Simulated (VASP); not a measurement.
# SiGe (P6_3mc) in VASP: notebook, part 4 of 4

VASP 6.6.1.

## (46) EvGW0 quasiparticle levels, PBEsol

Contents of POSCAR:

```
SiGe
1.0
    3.9044512986      0.0000000000      0.0000000000
   -1.9522256493      3.3813540124      0.0000000000
    0.0000000000      0.0000000000      6.4507830000
Ge Si
2 2
Direct
    0.3333333333      0.6666666667      0.0003920000
    0.6666666667      0.3333333333      0.5003920000
    0.3333333333      0.6666666667      0.3746070000
    0.6666666667      0.3333333333      0.8746070000
```

Contents of INCAR.step1:

```
SYSTEM = SiGe
PREC = Accurate
ENCUT = 500
EDIFF = 1E-8
ISMEAR = 0
SIGMA = 0.01
LREAL = .FALSE.
LASPH = .TRUE.
NELM = 100
ALGO = Normal
LWAVE = .TRUE.
LCHARG = .FALSE.
GGA = PS
KPAR = 4
```

Contents of INCAR.step2:

```
SYSTEM = SiGe
PREC = Accurate
ENCUT = 500
EDIFF = 1E-8
ISMEAR = 0
SIGMA = 0.01
LREAL = .FALSE.
LASPH = .TRUE.
NELM = 1
ALGO = Exact
LWAVE = .TRUE.
LCHARG = .FALSE.
GGA = PS
NBANDS = 373
LOPTICS = .TRUE.
ISTART = 1
KPAR = 4
```

Contents of INCAR.step3:

```
SYSTEM = SiGe
PREC = Accurate
ENCUT = 500
EDIFF = 1E-8
ISMEAR = 0
SIGMA = 0.01
LREAL = .FALSE.
LASPH = .TRUE.
ALGO = EVGW0
LWAVE = .FALSE.
LCHARG = .FALSE.
GGA = PS
NELMGW = 4
NBANDS = 373
ENCUTGW = 150
NOMEGA = 50
PRECFOCK = Fast
ISTART = 1
NBANDSGW = 26
KPAR = 4
```

Contents of KPOINTS:

```
Automatic mesh
0
G
  4 4 2
  0 0 0
```

Potentials or basis: VASP PAW PBE potentials, release 64 (Ge_d_GW, Si_GW).

On the command line:

```bash
> cat potpaw_PBE.64/Ge_d_GW/POTCAR potpaw_PBE.64/Si_GW/POTCAR > POTCAR
> cp INCAR.step1 INCAR
> mpirun -np 4 vasp_std > vasp.out
> cp INCAR.step2 INCAR
> mpirun -np 4 vasp_std > vasp.out
> cp INCAR.step3 INCAR
> mpirun -np 4 vasp_std > vasp.out
```

OUTCAR:

```text
SYSTEM = SiGe
   PREC = Accurate
   ENCUT = 500
   EDIFF = 1E-8
   ISMEAR = 0
   LREAL = .FALSE.
   LASPH = .TRUE.
   GGA = PS
   NELMGW = 4
   ENCUTGW = 150
   PRECFOCK = Fast
   ISTART = 1

 ion  position               nearest neighbor table
   1  0.333  0.667  0.000-   4 2.40   4 2.40   4 2.40   3 2.41
   2  0.667  0.333  0.500-   3 2.40   3 2.40   3 2.40   4 2.41
   3  0.333  0.667  0.375-   2 2.40   2 2.40   2 2.40   1 2.41
   4  0.667  0.333  0.875-   1 2.40   1 2.40   1 2.40   2 2.41

  LATTYP: Found a hexagonal cell.
 ALAT       =     3.9044512986
 C/A-ratio  =     1.6521612146

  Lattice vectors:

 A1 = (   3.9044512986,   0.0000000000,   0.0000000000)
 A2 = (  -1.9522256493,   3.3813540124,   0.0000000000)
 A3 = (   0.0000000000,   0.0000000000,   6.4507830000)

Analysis of symmetry for initial positions (statically):
=====================================================================
 Subroutine PRICEL returns:
 Original cell was already a primitive cell.

 Routine SETGRP: Setting up the symmetry group for a
 hexagonal supercell.
[... 124 lines left out ...]
   EFERMI_NEDOS =   21; number of points for ismear=-14 and -15
   IALGO  =     38    algorithm
   IMIX   =      4    mixing-type and parameters
     AMIX     =   0.40;   BMIX     =  1.00
     AMIX_MAG =   1.60;   BMIX_MAG =  1.00
  volume/ion in A,a.u.               =      21.29       143.68
  Fermi-wavevector in a.u.,A,eV,Ry     =   1.228631  2.321775 20.538443  1.509533
  Thomas-Fermi vector in A             =   2.363549
   LORBIT       =      0    0 simple, 1 ext, 2 COOP (PROOUT), +10 PAW based schemes
   GGA     = PS    functional components
   LHFCALC =     T    Hartree Fock is set to
   PRECFOCK=fast      Normal, Fast or Accurate (Low or Medium for compatibility)
   ENCUT4O =  -1.0   cutoff for four orbital integrals eV
   NKREDX  =     1    reduce k-point grid by
   NKREDY  =     1    reduce k-point grid by
   NKREDZ  =     1    reduce k-point grid by
   AEXX    =    1.0000 exact exchange contribution
   HFSCREEN=    0.0000 screening length (either q_TF or 0.3 A-1)
   HFSCREENC=   0.0000 screening length for correlation (either q_TF or 0.3 A-1)
   ENCUTFOCK=  -1.0 apply spherical cutoff to Coloumb kernel
   IVDW    =     0    specifies the selected vdW correction
   LEPSILON=     F    determine dielectric tensor
   LRPA    =     F    only Hartree local field effects (RPA)
   LRPAFORCE           =     F    calculate RPA forces
   ENCUTGW             = 150.0    cutoff for response function in eV
   ENCUTGWSOFT         = 120.0    soft cutoff for Coulomb kernel in GW response function in eV
   ENCUTLF             =  -1.0    cutoff for local field effects
   NELMGW              =     4    number of iterations in solving QP/BSE equation
   NELMHF              =     1    number of iterations in the inner HF iteration
   NKREDLFX            =     1    NKREDLFY  =   1   NKREDLFZ  =   1
 non-spin polarized calculation
 Gauss-broadening in eV      SIGMA  =   0.01
  energy-cutoff  :      500.00
  volume of cell :       85.17
 maximum number of plane-waves:      2192
  NGX = 16; NGY = 16; NGZ = 28
   NGX = 15   NGY = 15   NGZ = 23
 maximum number of plane-waves:       364

 QP shifts <psi_nk| G(iteration)W_0 |psi_nk>: iteration 1
 for sc-GW calculations column KS-energies equals QP-energies in previous step
 and V_xc(KS)=  KS-energies - (<T + V_ion + V_H > + <T+V_H+V_ion>^1  + <V_x>^1)

 k-point   1 :       0.0000    0.0000    0.0000
  band No.  KS-energies  QP-energies   sigma(KS)   V_xc(KS)     V^pw_x(r,r')   Z            occupation Imag(sigma)

      1     -20.3084     -23.3420     -27.5893     -23.0428     -38.0235       0.6672       2.0000       0.3254
      2     -20.3084     -23.3420     -27.5893     -23.0428     -38.0235       0.6672       2.0000       0.3254
      3     -20.2956     -23.3454     -27.6071     -23.0493     -38.0443       0.6691       2.0000       0.3257
      4     -20.2956     -23.3454     -27.6071     -23.0493     -38.0443       0.6691       2.0000       0.3257
      5     -20.2918     -23.3613     -27.6177     -23.0560     -38.0513       0.6729       2.0000       0.3246
      6     -20.2918     -23.3613     -27.6177     -23.0560     -38.0513       0.6729       2.0000       0.3246
[... 954 lines left out ...]
     25       9.7875       9.7867     -10.0189      19.8053      -4.8295       0.7494       0.0000      -0.2445
     26       9.7875       9.7867     -10.0189      19.8053      -4.8295       0.7494       0.0000      -0.2445
```

OUTCAR.step1:

```text
SYSTEM = SiGe
   PREC = Accurate
   ENCUT = 500
   EDIFF = 1E-8
   ISMEAR = 0
   LREAL = .FALSE.
   LASPH = .TRUE.
   NELM = 100
[... 411 lines left out ...]
      1.95223      1.12712      3.22792         0.000000      0.000000     -0.033892
     -0.00000      2.25424      2.41651         0.000000      0.000000      0.033892
      1.95223      1.12712      5.64190         0.000000     -0.000000      0.033892
 -----------------------------------------------------------------------------------
    total drift:                                0.000000      0.000000      0.001123

  FREE ENERGIE OF THE ION-ELECTRON SYSTEM (eV)
  ---------------------------------------------------
  free  energy   TOTEN  =       -21.0529849220 eV

  energy  without entropy=      -21.0529849220  energy(sigma->0) =      -21.05298492
```

OUTCAR.step2:

```text
SYSTEM = SiGe
   PREC = Accurate
   ENCUT = 500
   EDIFF = 1E-8
[... 813 lines left out ...]
  --------------------------------------------------------------------------------------------------------------
     0.00000    28.98795    28.98795    16.12482     0.00000     0.00000     0.00000
     2.02229    38.76897    38.76897    -4.50626     0.00000     0.00000     0.00000
     4.04457   -15.50764   -15.50764    11.80812     0.00000     0.00000     0.00000
     6.06686    -6.96095    -6.96095    -0.83607    -0.00000     0.00000     0.00000
     8.08914    -3.72102    -3.72102    -2.57002     0.00000     0.00000    -0.00000
    10.11143    -2.74193    -2.74193    -1.73926    -0.00000     0.00000    -0.00000
[... 92 lines left out ...]
   198.18396     0.98715     0.98715     0.98919    -0.00000    -0.00000    -0.00000
   200.20624     0.98745     0.98745     0.98945    -0.00000    -0.00000    -0.00000
```

It took 9.5 min on 4 MPI ranks of Intel Xeon 6975P-C (Granite Rapids), shared host; peak memory 1.1 GiB.

What came out:

```
Band gap on the k mesh, mean-field level : 0.35 eV, indirect (least direct gap 0.39 eV)
Quasiparticle gap                        : 0.96 eV
Least direct quasiparticle gap           : 1.16 eV
```

Quasiparticle gap after each update of the energies (eV): 0.87, 0.95, 0.96, 0.96

Caveat: the k mesh is coarse (spacing up to 0.49 Å⁻¹), so the values aren't converged; screening cutoff and mesh are small and nothing is extrapolated, so the quasiparticle values aren't converged. A k mesh can miss the band edges.

Follow-up:

The output of the VASP run above holds a warning:

```
Automatic setting of frequency mesh for GW failed. Frequency mesh
properly not suitable for determining QP energies. Consider
increasing number of kpoints.
```

The frequency grid, with NOMEGA = 50 and OMEGAMAX left to VASP, is too coarse for a Kohn–Sham gap of 0.35 eV. The warning speaks of k-points, but it appears when OMEGAMAX/NOMEGA is more than about half the Kohn–Sham gap, and a denser frequency grid ends it on the same k mesh.

The run was repeated with these lines in the INCAR, all else as before:

```
NOMEGA = 192
OMEGAMAX = 30
```

The warning no longer appears. A third run, with NOMEGA = 288, tests whether that is enough.

|  | first run | second run | third run |
| --- | --- | --- | --- |
| quasiparticle gap (eV) | 0.96 | 0.94 | 0.93 |
| least direct quasiparticle gap (eV) | 1.16 | 1.13 | 1.13 |

Here the coarse grid did little harm: the three values of the gap lie within 0.03 eV, and those of the direct gap within 0.03 eV. That could only be known by checking. The k mesh, the bands and the response cutoff are unchanged, so this says nothing about their convergence.

All runs used VASP 6.6.1, the later ones in a build with local bug fixes that don't change this comparison. The second took 33 min on one core of an Intel Xeon 6975P-C, on a shared host.
